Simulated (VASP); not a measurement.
# Which magnetic order does Dysprosium take?, part 3 of 3

Aim: compare collinear orders of Dysprosium. The start is a cell from a database of measured crystal structures.

VASP 6.6.1, plane waves and PAW; the level of theory is named at each step.

So far, largest spin moment in the PAW sphere (μB): step 2 (magnetic order, start order fm, signs ++++, PBE, from parallel moments) 4.67; step 3 (magnetic order, start order AFM 1, signs ++--, PBE, from moments of both signs) 4.58; step 4 (magnetic order, start order AFM 2, signs +--+, PBE, from moments of both signs) 4.58; step 5 (magnetic order, start order AFM 3, signs +-+-, PBE, from moments of both signs) 4.57.

### 7. No spin polarisation

This step: PBE, no spin polarisation; plane waves and PAW (Dy) (VASP 6.6.1).

A run without spin shows what magnetism as such gains.

File INCAR:

```
SYSTEM = Dy
PREC = Accurate
ENCUT = 410
EDIFF = 1E-06
NELM = 150
ISMEAR = 0
SIGMA = 0.1
LREAL = .FALSE.
ALGO = Normal
GGA = PE
NBANDS = 49
LASPH = .TRUE.
LORBIT = 11
LWAVE = .FALSE.
LCHARG = .FALSE.
AMIX = 0.2
BMIX = 1E-04
AMIX_MAG = 0.8
BMIX_MAG = 1E-04
```

File POSCAR:

```
Dy
1.0
    7.1806000000      0.0000000000      0.0000000000
   -1.7951500000      3.1092910072      0.0000000000
    0.0000000000      0.0000000000      5.6475000000
Dy
4
Direct
    0.3333333334      0.3333333333      0.7500000000
    0.8333333334      0.3333333333      0.7500000000
    0.1666666667      0.6666666667      0.2500000000
    0.6666666667      0.6666666667      0.2500000000
```

File KPOINTS:

```
Automatic mesh
0
Gamma
6 6 3
0 0 0
```

PAW data sets: Dy (PBE family, release 64).

Run with:

```
$ mpirun -np 1 vasp_std
```

Output:

```text
[... set-up lines as in an earlier step ...]
 entering main loop
       N       E                     dE             d eps       ncg     rms          rms(c)
DAV:   1     0.801313339474E+03    0.80131E+03   -0.19281E+04  4040   0.649E+03
DAV:   2     0.253023859198E+03   -0.54829E+03   -0.49588E+03  4776   0.894E+02
DAV:   3     0.301670027236E+02   -0.22286E+03   -0.21819E+03  4518   0.335E+02
DAV:   4    -0.524275682435E+01   -0.35410E+02   -0.33770E+02  5472   0.130E+02
[...]
DAV:   8    -0.167553636745E+02    0.34759E+00   -0.48005E+00  6085   0.449E+01    0.134E+01
DAV:   9    -0.190372846431E+02   -0.22819E+01   -0.76367E+00  6006   0.444E+01    0.134E+01
DAV:  10    -0.243707568801E+02   -0.53335E+01   -0.10656E+01  5943   0.576E+01    0.147E+01
[... 117 further cycles ...]
DAV: 128    -0.231387484125E+02    0.19067E+01   -0.86088E+00  5622   0.509E+01    0.147E+01
DAV: 129    -0.250242981409E+02   -0.18855E+01   -0.14975E+01  5688   0.562E+01    0.185E+01
DAV: 130    -0.231058023650E+02    0.19185E+01   -0.86987E+00  5524   0.513E+01    0.149E+01
DAV: 131    -0.249780318129E+02   -0.18722E+01   -0.14940E+01  5814   0.565E+01    0.164E+01
[...]
DAV: 135    -0.251076512201E+02   -0.18253E+01   -0.16034E+01  5639   0.570E+01    0.158E+01
DAV: 136    -0.233572871182E+02    0.17504E+01   -0.78997E+00  5555   0.512E+01    0.146E+01
DAV: 137    -0.250328680018E+02   -0.16756E+01   -0.15505E+01  5829   0.570E+01    0.134E+01
 hard stop encountered!  aborting job ...
 -----------------------------------------------------------------------------
|                                                                             |
|           W    W    AA    RRRRR   N    N  II  N    N   GGGG   !!!           |
|           W    W   A  A   R    R  NN   N  II  NN   N  G    G  !!!           |
|           W    W  A    A  R    R  N N  N  II  N N  N  G       !!!           |
|           W WW W  AAAAAA  RRRRR   N  N N  II  N  N N  G  GGG   !            |
|           WW  WW  A    A  R   R   N   NN  II  N   NN  G    G                |
|           W    W  A    A  R    R  N    N  II  N    N   GGGG   !!!           |
|                                                                             |
|     The electronic self-consistency was not achieved in the given           |
|     number of steps (NELM). The forces and other quantities evaluated       |
|     might not be reliable so examine the results carefully. If you find     |
|     spurious results, we suggest increasing NELM, if you were close to      |
|     convergence or switching to a different ALGO or adjusting the           |
|     density mixing parameters otherwise.                                    |
|                                                                             |
 -----------------------------------------------------------------------------

 soft stop encountered!  aborting job ...
   1 F= -.25032868E+02 E0= -.24833221E+02  d E =-.399295E+00
 deleting file STOPCAR
```

Run time: 15 min. Hardware: 1 MPI rank of Intel Xeon 6975P-C (Granite Rapids), shared host; peak memory 0.26 GiB.

The run was stopped at its time limit, so it gives no result of its own.

### 8. Summary

This step: collinear magnetic orders, PBE; plane waves and PAW (VASP 6.6.1).

No new run; the numbers come from the runs before.

Numbers from this step:

```
mean moment in the lowest run         : 4.572 μB
constant fitted for the nearest pairs : -8.953 meV
```

Orders, by row:

```
order  signs  energy above the lowest (meV/magnetic atom)  total moment (μB)  mean moment on carriers (μB)  gap on the mesh (eV)  signs at the end, of the atoms given a moment
   fm   ++++                                        77.39              19.59                         4.673                     0                                           ++++
afm 1   ++--                                         1.89                  0                         4.584                     0                                           ++--
afm 2   +--+                                         3.87                  0                          4.58                     0                                           +--+
afm 3   +-+-                                            0                  0                         4.572                     0                                           +-+-
```

E = E0 - sum over pairs, each once, of J e_i.e_j with unit vectors; J > 0 favours parallel moments; fitted to the orders that kept their signs. Exchange, by row:

```
 pair  distance, in the start or the relaxed cell (Å)  J (meV)
Dy-Dy                                             3.5   -8.953
Dy-Dy                                            3.59   -9.426
Dy-Dy                                            5.02    -3.63
```

### 9. Magnetic order, other settings

This step: PBE, spin-polarised, from parallel moments; plane waves and PAW (Dy) (VASP 6.6.1).

The run is repeated with some settings moved, to see what they change.

File INCAR:

```
SYSTEM = Dy
PREC = Normal
ENCUT = 410
EDIFF = 1E-05
NELM = 120
ISMEAR = 1
SIGMA = 0.3
LREAL = .FALSE.
ALGO = Fast
GGA = PE
NBANDS = 63
ISPIN = 2
MAGMOM = 5 5 5 5
LASPH = .TRUE.
LMAXMIX = 6
AMIX = 0.2
BMIX = 1E-04
AMIX_MAG = 0.8
BMIX_MAG = 1E-04
LORBIT = 11
LWAVE = .FALSE.
LCHARG = .FALSE.
```

POSCAR is that of step 7.

KPOINTS is that of step 7.

Run with:

```
$ mpirun -np 1 vasp_std
```

Output:

```text
[... set-up lines as in an earlier step ...]
 entering main loop
       N       E                     dE             d eps       ncg     rms          rms(c)
DAV:   1     0.810414383498E+03    0.81041E+03   -0.16920E+04 11858   0.512E+03
DAV:   2     0.228029161341E+03   -0.58239E+03   -0.48244E+03 12593   0.812E+02
DAV:   3     0.243609867217E+02   -0.20367E+03   -0.18949E+03 10040   0.255E+02
DAV:   4    -0.167242145829E+02   -0.41085E+02   -0.38512E+02 13730   0.110E+02
[...]
RMM:  38    -0.300116168235E+02    0.81149E-01   -0.36482E-01 15337   0.572E+00    0.228E+02
RMM:  39    -0.299308804529E+02    0.80736E-01   -0.39830E-01 15385   0.579E+00    0.241E+02
RMM:  40    -0.298558060019E+02    0.75074E-01   -0.50917E-01 15261   0.585E+00    0.251E+02
WARNING in EDDRMM: call to ZHEGV failed, returncode =   6  3     36
RMM:  41    -0.297753719933E+02    0.80434E-01   -0.47946E-01 15246   0.587E+00    0.261E+02
RMM:  42    -0.296952547607E+02    0.80117E-01   -0.54601E-01 15215   0.591E+00    0.270E+02
RMM:  43    -0.296104709123E+02    0.84784E-01   -0.54095E-01 14752   0.593E+00    0.280E+02
RMM:  44    -0.295335087498E+02    0.76962E-01   -0.61676E-01 14758   0.594E+00    0.267E+02
RMM:  45    -0.294658228045E+02    0.67686E-01   -0.63475E-01 14910   0.576E+00    0.272E+02
RMM:  46    -0.294145560489E+02    0.51267E-01   -0.82471E-01 14634   0.576E+00    0.272E+02
RMM:  47    -0.293536224091E+02    0.60934E-01   -0.69839E-01 14746   0.571E+00    0.275E+02
WARNING in EDDRMM: call to ZHEGV failed, returncode =   8  4     25
WARNING in EDDRMM: call to ZHEGV failed, returncode =   6  3     36
RMM:  48    -0.293003902351E+02    0.53232E-01   -0.82388E-01 14716   0.570E+00    0.275E+02
RMM:  49    -0.292408753614E+02    0.59515E-01   -0.73664E-01 14818   0.567E+00    0.276E+02
RMM:  50    -0.291825104634E+02    0.58365E-01   -0.72590E-01 14588   0.560E+00    0.277E+02
RMM:  51    -0.291400494895E+02    0.42461E-01   -0.75047E-01 15903   0.569E+00    0.273E+02
WARNING in EDDRMM: call to ZHEGV failed, returncode =   8  4     31
RMM:  52    -0.290770269478E+02    0.63023E-01   -0.72177E-01 14709   0.551E+00    0.274E+02
RMM:  53    -0.290195267497E+02    0.57500E-01   -0.80075E-01 14498   0.551E+00    0.273E+02
RMM:  54    -0.289654407514E+02    0.54086E-01   -0.77366E-01 14258   0.541E+00    0.268E+02
WARNING in EDDRMM: call to ZHEGV failed, returncode =   8  4     40
RMM:  55    -0.289251053663E+02    0.40335E-01   -0.85341E-01 14454   0.531E+00    0.254E+02
RMM:  56    -0.289208104307E+02    0.42949E-02   -0.70351E-01 16029   0.582E+00    0.258E+02
RMM:  57    -0.288658435677E+02    0.54967E-01   -0.78579E-01 15803   0.550E+00    0.251E+02
RMM:  58    -0.288228173870E+02    0.43026E-01   -0.74558E-01 15774   0.520E+00    0.247E+02
[...]
RMM:  85    -0.282997942883E+02    0.12709E-01   -0.13282E-01 16108   0.294E+00    0.117E+02
RMM:  86    -0.282338350952E+02    0.65959E-01    0.26640E-02 16098   0.412E+00    0.126E+02
RMM:  87    -0.281626104151E+02    0.71225E-01    0.14561E-01 15982   0.315E+00    0.139E+02
 hard stop encountered!  aborting job ...
 [... a notice as in an earlier step ...]

 soft stop encountered!  aborting job ...
   1 F= -.28162610E+02 E0= -.28202544E+02  d E =0.119800E+00  mag=    13.4968
 deleting file STOPCAR
```

Elapsed: 15 min, on 1 MPI rank; peak memory 0.33 GiB.

The run was stopped at its time limit, so it gives no result of its own.

### 10. Summary of results

| Quantity | Value |
| --- | --- |
| mean moment in the lowest run | 4.57 μB |
| constant fitted for the nearest pairs | -8.95 meV |

The 4f electrons of Dy run in the valence without U or exact exchange, which tends to pin them at the Fermi level with wrong fillings; moments, orders and energies that hang on them are not reliable. In 2 of the runs the charge density had not settled when EDIFF was met, so their numbers are doubtful. The lowest run started as afm 3 and holds 4.57 μB on average over the atoms that were given a moment; the next state, from afm 1, lies 1.9 meV a magnetic atom higher. It ends with the signs +-+- and a net moment of 0.00 μB a cell: opposed moments that cancel. The fit has as many unknowns as energies, so it is exact by construction; shells that turn over together are lumped into one constant, and others are left out. On this k mesh the moments and energy differences of a metal are not converged, and no denser mesh was tried, so the order found is tentative. No other collinear orders were tried, and their comparison leaves spin-orbit coupling out.

### Mending the failed run

The single point in step 7 didn't reach self-consistency before its time ran out. Late in its longest cycle it stood at:

```text
DAV: 135    -0.251076512201E+02   -0.18253E+01   -0.16034E+01  5639   0.570E+01    0.158E+01
DAV: 136    -0.233572871182E+02    0.17504E+01   -0.78997E+00  5555   0.512E+01    0.146E+01
DAV: 137    -0.250328680018E+02   -0.16756E+01   -0.15505E+01  5829   0.570E+01    0.134E+01
```

The first run and the new tries:

| run | outcome | wall time |
| --- | --- | --- |
| first run | out of time | 15 min |
| the same settings | not converged after 150 cycles | 6.9 min |
| more electronic steps | not converged after 400 cycles | 22 min |
| gentler mixing of the density and more electronic steps | not converged after 400 cycles | 17 min |
| direct minimisation of the orbitals in place of density mixing and more electronic steps | converged after 115 cycles | 4.4 min |

The first run was on 1 MPI rank of Intel Xeon 6975P-C (Granite Rapids), shared host. The new runs used another build of VASP 6.6.1, on 4 MPI ranks of AMD EPYC (Zen 4) in a virtual machine, shared host. The input that worked differs from the first in these lines:

```diff
-NELM = 150
+NELM = 400
-ALGO = Normal
+ALGO = All
+KPAR = 4
+ISEARCH = 1
```

KPAR shares the k points among the ranks. Started by `mpirun -np 4 vasp_std`, it ends with:

```text
CGA: 113    -0.163612263070E+02   -0.14459E-05   -0.14484E-05  1568   0.716E-05  -0.165E-06
 gam= 0.838 g(H,U,f)=  0.648E-05 0.555E-06 0.125E-06 ort(H,U,f) =-0.352E-06 0.162E-06 0.249E-07
 gam= 0.838 trial= 0.291  step=  0.2971 mean=  0.2915
CGA: 114    -0.163612273461E+02   -0.10392E-05   -0.10423E-05  1568   0.137E-04  -0.107E-05
 gam= 1.915 g(H,U,f)=  0.682E-05 0.551E-05 0.137E-05 ort(H,U,f) = 0.933E-06-0.159E-05-0.412E-06
 gam= 1.915 trial= 0.292  step=  0.1640 mean=  0.2920
CGA: 115    -0.163612282590E+02   -0.91290E-06   -0.95537E-06  1568   0.659E-05   0.674E-06
 gam= 0.481 g(H,U,f)=  0.593E-05 0.542E-06 0.117E-06 ort(H,U,f) =-0.298E-06 0.799E-06 0.173E-06
 gam= 0.481 trial= 0.279  step=  0.1594 mean=  0.2792
 final diagonalization occupied
```

Among its results: energy -15.9563 eV; no gap; pressure -0.88 GPa.

[Lines on the potential files, build, host, timing and source positions are cut from VASP's logs without a mark.]

[Logs are printed without paths, hosts, clocks, repeated set-up lines and the standing remarks that a program may print on its own settings, such as how far it seeks lower states.]

[Hosts, paths, dates, database ids (printed as entryN), source tags and the programs' standing remarks are cut or masked in the printed files.]

[In band tables of VASP the shares of atoms and orbitals are scaled to a sum of 1 inside the atoms' spheres.]

[Runs that stopped without an error message from VASP are left out.]
